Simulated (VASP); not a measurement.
Ir:

```
CELL_PARAMETERS angstrom
4.26382 0.00000 0.00000
-2.13191 3.69257 0.00000
0.00000 0.00000 4.69763
ATOMIC_POSITIONS crystal
Ir 0.00000 0.00000 0.25000
Ir 0.00000 0.00000 0.75000
Ir 0.33333 0.66667 0.75000
Ir 0.66667 0.33333 0.25000
```

- Program: VASP 6.6.1
- Task: relaxation of cell and atoms
- Functional: PBEsol
- Potentials or basis: VASP PAW PBE potentials, release 64 (Ir)
- Cutoff: 500 eV
- k mesh: 6 × 6 × 4
- Occupations: gaussian, width 0.1 eV
- Spin: no spin polarisation

At the start: pressure 0.5 GPa; volume 18.49 Å³/atom.

Task: How do energy, volume and symmetry change on relaxing?

Result: Over 3 steps the energy falls by 9.9 meV/atom and the volume is 18.59 Å³/atom (+0.5 %); space group P6_3/mmc (No. 194, to 0.05 Å).

The path:
| step | energy change (eV) | largest force (eV/Å) | pressure (GPa) | volume (Å³) |
| --- | --- | --- | --- | --- |
| 1 | 0.0000 | 0.0000 | 0.50 | 73.96 |
| 2 | -0.0310 | 0.0000 | 0.40 | 74.52 |
| 3 | -0.0395 | 0.0000 | 0.24 | 74.34 |

Final structure:
```xyz
4
Lattice="4.2269 0.0000 0.0000 -2.1135 3.6606 0.0000 0.0000 0.0000 4.8047" Properties=species:S:1:pos:R:3 pbc="T T T"
Ir    0.0000    0.0000    1.2012
Ir    0.0000    0.0000    3.6035
Ir    0.0000    2.4404    3.6035
Ir    2.1135    1.2202    1.2012
```

Caveat: the PAW data sets were made with another functional, which shifts forces and pressure a little.

The PBEsol cell relaxation behind this (4 atoms in its input) took 52 s on one MPI rank of AMD EPYC 9R45 (Zen 5). The command was `mpirun -np 1 vasp_std > vasp.out`. The host was shared with other jobs.

A second look at the settings:

The output of the VASP run above holds a warning:

```
Your highest band is occupied at some k-points! Unless you are
performing a calculation for an insulator or semiconductor, without
unoccupied bands, you have included TOO FEW BANDS!! Please increase
the parameter NBANDS in file INCAR to ensure that the highest band
is unoccupied at all k-points. It is always recommended to include
a few unoccupied bands to accelerate the convergence of
molecular-dynamics runs (even for insulators or semiconductors),
since the presence of unoccupied bands improves wavefunction
prediction and helps to suppress 'band-crossings'.
```

With 22 bands the highest one wasn't always empty. A run without an empty band can't tell whether further states should be occupied, and if they should, its results are off.

The run was repeated with this line in the INCAR, and nothing else changed:

```
NBANDS = 31
```

The warning no longer appears.

|  | first run | second run |
| --- | --- | --- |
| relaxed volume per atom (Å³) | 18.59 | 18.58 |
| relaxed length of the first cell vector (Å) | 4.227 | 4.227 |
| relaxed length of the third cell vector (Å) | 4.805 | 4.804 |

Here the values hardly move, which could only be known by checking.

Both runs used VASP 6.6.1, the later one in a build with local bug fixes. The second took 105 s on one core of an Intel Xeon Platinum 8375C, on a shared host.
